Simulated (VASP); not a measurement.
# Gd3InN (Pm-3m) in VASP: notebook

The runs below take Gd3InN through single point, with PBEsol+U.

All numbers are computed with VASP 6.6.1; they aren't measurements. Logs are shortened: lines on timing, memory, paths and dates and some standing lists are left out, and cuts for length are marked.

## Step 1: The cell of the first run

Symmetry: Pm-3m, No. 221, cubic system. Conventional cell: a = 4.863 Å, b = 4.863 Å, c = 4.863 Å, α = 90.00°, β = 90.00°, γ = 90.00°. Within 3.2 Å of Gd (site symmetry 4/mmm) lie 2 N at 2.43 Å. In (site symmetry m-3m) has 12 Gd at 3.44 Å and 8 N at 4.21 Å within 4.5 Å. N (site symmetry m-3m) has 6 Gd at 2.43 Å within 3.2 Å.

## Step 2: Single point, PBEsol+U, collinear spin, ferromagnetic start

INCAR reads:

```
PREC = Accurate ; ENCUT = 600
EDIFF = 1E-6 ; ISMEAR = -1
SIGMA = 0.15 ; LREAL = False
LASPH = True ; NELM = 200
ALGO = Normal ; ISIF = 2
LWAVE = False ; LCHARG = False
ISPIN = 2 ; MAGMOM = 7 7 7 0 0
LORBIT = 11 ; LMAXMIX = 6
LDAU = True ; LDAUTYPE = 2
LDAUL = 3 -1 -1 ; LDAUU = 2 0 0
LDAUJ = 0 0 0 ; LDAUPRINT = 1
GGA = PS ; NBANDS = 48
GGA_COMPAT = False
```

KPOINTS reads:

```
regular mesh
0
Gamma
  5 5 5
```

POSCAR reads:

```
Gd3InN
1.0
    4.8627000000      0.0000000000      0.0000000000
    0.0000000000      4.8627000000      0.0000000000
    0.0000000000      0.0000000000      4.8627000000
Gd In N
3 1 1
Direct
    0.5000000000      0.5000000000      0.0000000000
    0.0000000000      0.5000000000      0.5000000000
    0.5000000000      0.0000000000      0.5000000000
    0.0000000000      0.0000000000      0.0000000000
    0.5000000000      0.5000000000      0.5000000000
```

Potentials or basis: VASP PAW PBE potentials, release 64 (Gd, In_d, N).

The run is started by

```
$ cat potpaw_PBE.64/Gd/POTCAR potpaw_PBE.64/In_d/POTCAR potpaw_PBE.64/N/POTCAR > POTCAR
$ mpirun -np 1 vasp_std > vasp.out
```

OUTCAR:

```text
PREC = Accurate
   ENCUT = 600
   EDIFF = 1E-6
   ISMEAR = -1
   LREAL = False
   LASPH = True
   NELM = 200
   ISIF = 2
   ISPIN = 2
   LORBIT = 11
   GGA = PS

 ion  position               nearest neighbor table
   1  0.500  0.500  0.000-   5 2.43   5 2.43   4 3.44   2 3.44   2 3.44   3 3.44   3 3.44   3 3.44
                             4 3.44   3 3.44   2 3.44   4 3.44   2 3.44   4 3.44
   2  0.000  0.500  0.500-   5 2.43   5 2.43   4 3.44   1 3.44   1 3.44   4 3.44   3 3.44   4 3.44
                             4 3.44   1 3.44   3 3.44   3 3.44   1 3.44   3 3.44
   3  0.500  0.000  0.500-   5 2.43   5 2.43   4 3.44   1 3.44   1 3.44   4 3.44   1 3.44   2 3.44
                             2 3.44   1 3.44   2 3.44   4 3.44   4 3.44   2 3.44
   4  0.000  0.000  0.000-   1 3.44   2 3.44   3 3.44   2 3.44   3 3.44   1 3.44   2 3.44   2 3.44
                             1 3.44   3 3.44   3 3.44   1 3.44
   5  0.500  0.500  0.500-   1 2.43   2 2.43   3 2.43   1 2.43   3 2.43   2 2.43

  LATTYP: Found a simple cubic cell.
 ALAT       =     4.8627000000

  Lattice vectors:

 A1 = (   4.8627000000,   0.0000000000,   0.0000000000)
 A2 = (   0.0000000000,   4.8627000000,   0.0000000000)
 A3 = (   0.0000000000,   0.0000000000,   4.8627000000)

Analysis of symmetry for initial positions (statically):
=====================================================================
 Subroutine PRICEL returns:
 Original cell was already a primitive cell.

 Routine SETGRP: Setting up the symmetry group for a
 simple cubic supercell.

 Subroutine GETGRP returns: Found 48 space group operations
 (whereof 48 operations were pure point group operations)
 out of a pool of 48 trial point group operations.

The static configuration has the point symmetry O_h .

Analysis of symmetry for dynamics (positions and initial velocities):
=====================================================================
 Subroutine PRICEL returns:
 Original cell was already a primitive cell.

 Routine SETGRP: Setting up the symmetry group for a
 simple cubic supercell.

 Subroutine GETGRP returns: Found 48 space group operations
 (whereof 48 operations were pure point group operations)
 out of a pool of 48 trial point group operations.

The dynamic configuration has the point symmetry O_h .

Analysis of structural, dynamic, and magnetic symmetry:
=====================================================================
 Subroutine PRICEL returns:
 Original cell was already a primitive cell.

 Routine SETGRP: Setting up the symmetry group for a
 simple cubic supercell.

 Subroutine GETGRP returns: Found 48 space group operations
 (whereof 48 operations were pure point group operations)
 out of a pool of 48 trial point group operations.

The overall configuration has the point symmetry O_h .

 Subroutine INISYM returns: Found 48 space group operations
 (whereof 48 operations are pure point group operations),
 and found     1 'primitive' translations

----------------------------------------------------------------------------------------
[... 117 lines left out ...]
   LEPSILON=     F    determine dielectric tensor
   LRPA    =     F    only Hartree local field effects (RPA)
 spin polarized calculation
  energy-cutoff  :      600.00
  volume of cell :      114.98
 maximum number of plane-waves:      3887
 NGX is ok and might be reduce to    40
   NGX = 19   NGY = 19   NGZ = 19

atom =   1  type =  1  l = 3

 onsite density matrix

spin component  1
[... 103 lines left out ...]
  o =  0.0010  v =  0.0000  0.0000  0.0000  0.0000  0.0000  0.0000  0.0000 -0.6124 -0.0000  0.7906  0.0000  0.0000  0.0000 -0.0000      0.0000  0.0000  0.0000  0.0000  0.0000  0.0000  0.0000  0.0000  0.0000  0.0000  0.0000  0.0000  0.0000  0.0000
  o =  0.0040  v =  0.0000  0.0000  0.0000  0.0000  0.0000  0.0000  0.0000  0.0000 -0.0000 -0.0000 -0.5971 -0.0000  0.8022 -0.0000      0.0000  0.0000  0.0000  0.0000  0.0000  0.0000  0.0000  0.0000  0.0000  0.0000  0.0000  0.0000  0.0000  0.0000
  o =  0.0040  v =  0.0000  0.0000  0.0000  0.0000  0.0000  0.0000  0.0000  0.0000 -0.0000 -0.0000 -0.0000  0.9998  0.0000  0.0192      0.0000  0.0000  0.0000  0.0000  0.0000  0.0000  0.0000  0.0000  0.0000  0.0000  0.0000  0.0000  0.0000  0.0000
  o =  0.0075  v =  0.0000  0.0000  0.0000  0.0000  0.0000  0.0000  0.0000 -0.0000  1.0000  0.0000  0.0000 -0.0000  0.0000  0.0000      0.0000  0.0000  0.0000  0.0000  0.0000  0.0000  0.0000  0.0000  0.0000  0.0000  0.0000  0.0000  0.0000  0.0000
  o =  0.0101  v =  0.0000  0.0000  0.0000  0.0000  0.0000  0.0000  0.0000  0.0000 -0.0000  0.0000 -0.0000 -0.0192 -0.0000  0.9998      0.0000  0.0000  0.0000  0.0000  0.0000  0.0000  0.0000  0.0000  0.0000  0.0000  0.0000  0.0000  0.0000  0.0000
  o =  0.0101  v =  0.0000  0.0000  0.0000  0.0000  0.0000  0.0000  0.0000  0.0000 -0.0000 -0.0000  0.8022 -0.0000  0.5971  0.0000      0.0000  0.0000  0.0000  0.0000  0.0000  0.0000  0.0000  0.0000  0.0000  0.0000  0.0000  0.0000  0.0000  0.0000
  o =  0.0179  v =  0.0000  0.0000  0.0000  0.0000  0.0000  0.0000  0.0000 -0.7906 -0.0000 -0.6124 -0.0000 -0.0000  0.0000  0.0000      0.0000  0.0000  0.0000  0.0000  0.0000  0.0000  0.0000  0.0000  0.0000  0.0000  0.0000  0.0000  0.0000  0.0000
  o =  0.9868  v =  0.6124  0.0000 -0.7906  0.0000  0.0000  0.0000  0.0000  0.0000  0.0000  0.0000  0.0000  0.0000  0.0000  0.0000      0.0000  0.0000  0.0000  0.0000  0.0000  0.0000  0.0000  0.0000  0.0000  0.0000  0.0000  0.0000  0.0000  0.0000
  o =  0.9877  v =  0.0000  0.0000  0.0000  0.0001  0.9920 -0.0001  0.1262  0.0000  0.0000  0.0000  0.0000  0.0000  0.0000  0.0000      0.0000  0.0000  0.0000  0.0000  0.0000  0.0000  0.0000  0.0000  0.0000  0.0000  0.0000  0.0000  0.0000  0.0000
  o =  0.9877  v =  0.0000  0.0000  0.0000  0.5077 -0.0001 -0.8615 -0.0000  0.0000  0.0000  0.0000  0.0000  0.0000  0.0000  0.0000      0.0000  0.0000  0.0000  0.0000  0.0000  0.0000  0.0000  0.0000  0.0000  0.0000  0.0000  0.0000  0.0000  0.0000
  o =  0.9878  v = -0.0000  1.0000  0.0000 -0.0000 -0.0000  0.0000 -0.0000  0.0000  0.0000  0.0000  0.0000  0.0000  0.0000  0.0000      0.0000  0.0000  0.0000  0.0000  0.0000  0.0000  0.0000  0.0000  0.0000  0.0000  0.0000  0.0000  0.0000  0.0000
  o =  0.9883  v = -0.7906 -0.0000 -0.6124 -0.0000  0.0000 -0.0000 -0.0000  0.0000  0.0000  0.0000  0.0000  0.0000  0.0000  0.0000      0.0000  0.0000  0.0000  0.0000  0.0000  0.0000  0.0000  0.0000  0.0000  0.0000  0.0000  0.0000  0.0000  0.0000
  o =  0.9898  v = -0.0000  0.0000 -0.0000 -0.0008 -0.1262 -0.0004  0.9920  0.0000  0.0000  0.0000  0.0000  0.0000  0.0000  0.0000      0.0000  0.0000  0.0000  0.0000  0.0000  0.0000  0.0000  0.0000  0.0000  0.0000  0.0000  0.0000  0.0000  0.0000
  o =  0.9898  v =  0.0000 -0.0000  0.0000 -0.8615  0.0001 -0.5077 -0.0009  0.0000  0.0000  0.0000  0.0000  0.0000  0.0000  0.0000      0.0000  0.0000  0.0000  0.0000  0.0000  0.0000  0.0000  0.0000  0.0000  0.0000  0.0000  0.0000  0.0000  0.0000

 number of electron      72.0000019 magnetization      21.5333210

 Free energy of the ion-electron system (eV)
  ---------------------------------------------------
  ext. energy  EPLUGINS =         0.00000000
  ---------------------------------------------------
  free energy    TOTEN  =       -52.50787754 eV

  energy without entropy =      -52.34862076  energy(sigma->0) =      -52.42824915

 E-fermi :   4.7469     XC(G=0): -10.9379

 val. band max:        4.7251991682   @ k =   0.4000   0.0000   0.0000
 cond. band min:       4.7655796020   @ k =   0.4000   0.0000   0.0000
 fundamental gap:      0.0403804337
 Fermi energy:         4.7469396344

 spin component 1

 k-point     1 :       0.0000    0.0000    0.0000
  band No.  band energies     occupation
      1     -40.5125      1.00000
      2     -40.3941      1.00000
      3     -40.3941      1.00000
      4     -18.2657      1.00000
      5     -18.2657      1.00000
      6     -18.2657      1.00000
[... 499 lines left out ...]
     47       5.4457      0.00939
     48       5.4457      0.00939
 Fermi energy:         4.7469396344

 spin component 2

 k-point     1 :       0.0000    0.0000    0.0000
  band No.  band energies     occupation
      1     -37.3615      1.00000
      2     -37.2116      1.00000
      3     -37.2116      1.00000
      4     -16.1111      1.00000
      5     -16.1111      1.00000
      6     -16.1111      1.00000
[... 499 lines left out ...]
     47       6.5119      0.00001
     48       6.5119      0.00001

------------------------ aborting loop because EDIFF is reached ----------------------------------------

  FORCE on cell =-STRESS in cart. coord.  units (eV):
  Direction    XX          YY          ZZ          XY          YZ          ZX
  --------------------------------------------------------------------------------------
  -------------------------------------------------------------------------------------
  Total       -1.5046589     -1.5046589     -1.5046589      0.0000000      0.0000000      0.0000000
  in kB      -20.9660307    -20.9660307    -20.9660307      0.0000000      0.0000000      0.0000000
  external PRESSURE =     -20.9660307 kB  Pullay stress =       0.0000000 kB

 VOLUME and BASIS-vectors are now :
 -----------------------------------------------------------------------------
  energy-cutoff  :      600.00
  volume of cell :      114.98
      direct lattice vectors                 reciprocal lattice vectors
     4.862700000  0.000000000  0.000000000     0.205647069  0.000000000  0.000000000
     0.000000000  4.862700000  0.000000000     0.000000000  0.205647069  0.000000000
     0.000000000  0.000000000  4.862700000     0.000000000  0.000000000  0.205647069

 POSITION                                       TOTAL-FORCE (eV/Angst)
 -----------------------------------------------------------------------------------
      2.43135      2.43135      0.00000         0.000000      0.000000      0.000000
      0.00000      2.43135      2.43135         0.000000      0.000000      0.000000
      2.43135      0.00000      2.43135         0.000000      0.000000      0.000000
      0.00000      0.00000      0.00000         0.000000      0.000000      0.000000
      2.43135      2.43135      2.43135         0.000000      0.000000      0.000000
 -----------------------------------------------------------------------------------
    total drift:                               -0.000000     -0.000000     -0.000000

  FREE ENERGIE OF THE ION-ELECTRON SYSTEM (eV)
  ---------------------------------------------------
  free  energy   TOTEN  =       -52.5078775357 eV

  energy  without entropy=      -52.3486207593  energy(sigma->0) =      -52.42824915

 total charge

# of ion       s       p       d       f       tot
--------------------------------------------------
    1        2.040   5.596   0.600   6.966  15.202
    2        2.040   5.596   0.600   6.966  15.202
    3        2.040   5.596   0.600   6.966  15.202
    4        0.860   0.818   9.810   0.000  11.488
    5        1.245   2.383   0.000   0.000   3.628
--------------------------------------------------
tot          8.226  19.989  11.610  20.897  60.723

 magnetization (x)

# of ion       s       p       d       f       tot
--------------------------------------------------
    1       -0.001  -0.069   0.128   6.858   6.917
    2       -0.001  -0.069   0.128   6.858   6.917
    3       -0.001  -0.069   0.128   6.858   6.917
    4       -0.023  -0.056   0.006   0.000  -0.074
    5       -0.010  -0.086   0.000   0.000  -0.096
--------------------------------------------------
tot         -0.036  -0.349   0.390  20.575  20.581
```

Run time: 9.9 min. Hardware: 1 thread of AMD EPYC 9R45 (Zen 5), shared host; peak memory 0.33 GiB.

Results:

| Property | Result |
| --- | --- |
| Free energy | -52.5079 eV |
| Pressure | -2.1 GPa |
| Net moment | 21.53 μB per cell |
| Site moments | Gd +6.92; In -0.07; N -0.10 μB |
| Valence electrons inside the program's atomic spheres | Gd 15.20; In 11.49; N 3.63 |

Levels at points of the mesh, in eV from the Fermi level:
Spin up:
```
           k point  band 45  band 46  band 47  band 48
(0.00, 0.00, 0.00)    -1.30    -1.09    -1.09    -1.09
```
Spin down:
```csv
k point,band 21,band 22,band 23,band 24,band 25,band 26,band 27,band 28,band 29,band 30
"(0.00, 0.00, 0.00)",-2.11,-2.11,-0.70,-0.70,-0.30,-0.30,-0.30,0.63,0.63,0.63
```

Eigenvalues of the final occupation matrices:
| site | spin | trace | eigenvalues |
| --- | --- | --- | --- |
| site 1 f | 1 | 6.92 | 0.99 0.99 0.99 0.99 0.99 0.99 0.99 |
| site 1 f | 2 | 0.05 | 0.00 0.00 0.00 0.01 0.01 0.01 0.02 |
| site 2 f | 1 | 6.92 | 0.99 0.99 0.99 0.99 0.99 0.99 0.99 |
| site 2 f | 2 | 0.05 | 0.00 0.00 0.00 0.01 0.01 0.01 0.02 |
| site 3 f | 1 | 6.92 | 0.99 0.99 0.99 0.99 0.99 0.99 0.99 |
| site 3 f | 2 | 0.05 | 0.00 0.00 0.00 0.01 0.01 0.01 0.02 |

Caveat: the highest band isn't always empty, so the run may have too few bands; the PAW data sets were made with another functional, which shifts forces and pressure a little; spin-orbit coupling is left out, which moves the levels of the heavy elements. The state reached can hang on the start; a lower one may exist.

## Step 3: Single point, PBEsol+U, collinear spin, ferromagnetic start

INCAR reads:

```
ALGO = Normal
EDIFF = 1E-6
ENCUT = 600
GGA = PS
GGA_COMPAT = F
ISIF = 2
ISMEAR = -1
ISPIN = 2
LASPH = T
LCHARG = T
LDAU = T
LDAUJ = 0 0 0
LDAUL = 3 -1 -1
LDAUPRINT = 1
LDAUTYPE = 2
LDAUU = 4 0 0
LELF = T
LMAXMIX = 6
LORBIT = 11
LREAL = F
LVHAR = T
LWAVE = F
MAGMOM = 7 7 7 0 0
NBANDS = 48
NELM = 200
PREC = Accurate
SIGMA = 0.15
```

KPOINTS reads:

```
k-points
0
Gamma
  5 5 5
```

POSCAR is that of step 2.

Potentials or basis: VASP PAW PBE potentials, release 64 (Gd, In_d, N).

The run is started by

```
$ cat potpaw_PBE.64/Gd/POTCAR potpaw_PBE.64/In_d/POTCAR potpaw_PBE.64/N/POTCAR > POTCAR
$ mpirun -np 1 vasp_std > vasp.out
```

It took 6.9 min on 1 thread of AMD EPYC 9R45 (Zen 5), shared host; peak memory 0.33 GiB.

The run converged. Its results:

```yaml
Free_energy: -52.1511 eV
Pressure: -1.7 GPa
Net_moment: 21.59 μB per cell
Site_moments: Gd +6.95; In -0.08; N -0.11 μB
Valence_electrons_inside_the_program's_atomic_spheres: Gd 15.20; In 11.49; N 3.63
```

Levels at points of the mesh, in eV from the Fermi level:
Spin up:
| k point | band 44 | band 45 | band 46 | band 47 | band 48 |
| --- | --- | --- | --- | --- | --- |
| (0.00, 0.00, 0.00) | -1.32 | -1.32 | -1.11 | -1.11 | -1.11 |
Spin down:
| k point | band 21 | band 22 | band 23 | band 24 | band 25 | band 26 | band 27 | band 28 | band 29 | band 30 |
| --- | --- | --- | --- | --- | --- | --- | --- | --- | --- | --- |
| (0.00, 0.00, 0.00) | -2.04 | -2.04 | -0.72 | -0.72 | -0.32 | -0.32 | -0.32 | 0.93 | 0.93 | 0.93 |

Eigenvalues of the final occupation matrices:
```
    site  spin  trace                         eigenvalues
site 1 f     1   6.93  0.99 0.99 0.99 0.99 0.99 0.99 0.99
site 1 f     2   0.03  0.00 0.00 0.00 0.00 0.01 0.01 0.01
site 2 f     1   6.93  0.99 0.99 0.99 0.99 0.99 0.99 0.99
site 2 f     2   0.03  0.00 0.00 0.00 0.00 0.01 0.01 0.01
site 3 f     1   6.93  0.99 0.99 0.99 0.99 0.99 0.99 0.99
site 3 f     2   0.03  0.00 0.00 0.00 0.00 0.01 0.01 0.01
```

Caveat: the highest band isn't always empty, so the run may have too few bands; the PAW data sets were made with another functional, which shifts forces and pressure a little; spin-orbit coupling is left out, which moves the levels of the heavy elements. The state reached can hang on the start; a lower one may exist.

A closer look at the VASP input:

The output of the VASP runs behind these results holds a warning:

```
Your highest band is occupied at some k-points! Unless you are
performing a calculation for an insulator or semiconductor, without
unoccupied bands, you have included TOO FEW BANDS!! Please increase
the parameter NBANDS in file INCAR to ensure that the highest band
is unoccupied at all k-points. It is always recommended to include
a few unoccupied bands to accelerate the convergence of
molecular-dynamics runs (even for insulators or semiconductors),
since the presence of unoccupied bands improves wavefunction
prediction and helps to suppress 'band-crossings'.
```

With so few bands the highest one wasn't always empty. A run without an empty band can't tell whether further states should be occupied, and if they should, its results are off.

The runs in the next table were repeated with the change shown and all else as before. The warning no longer appears.

| run | change | quantity | first run | second run |
| --- | --- | --- | --- | --- |
| Gd3InN, PBEsol+U, 5×5×5 mesh, LDAUU 2 0 0 | NBANDS 48 → 68 | pressure (GPa) | -2.10 | -1.90 |
| Gd3InN, PBEsol+U, 5×5×5 mesh, LDAUU 4 0 0, LELF .TRUE., LVHAR .TRUE. | NBANDS 48 → 68 | energy per atom, σ → 0 (eV) | -10.4156 | -10.4155 |

The changes in the table are small in absolute terms, which could only be known by checking.

All runs used VASP 6.6.1, the later ones in a build with local bug fixes. The second runs took 189 s to 5.1 min each on one core of an Intel Xeon, on a shared host.
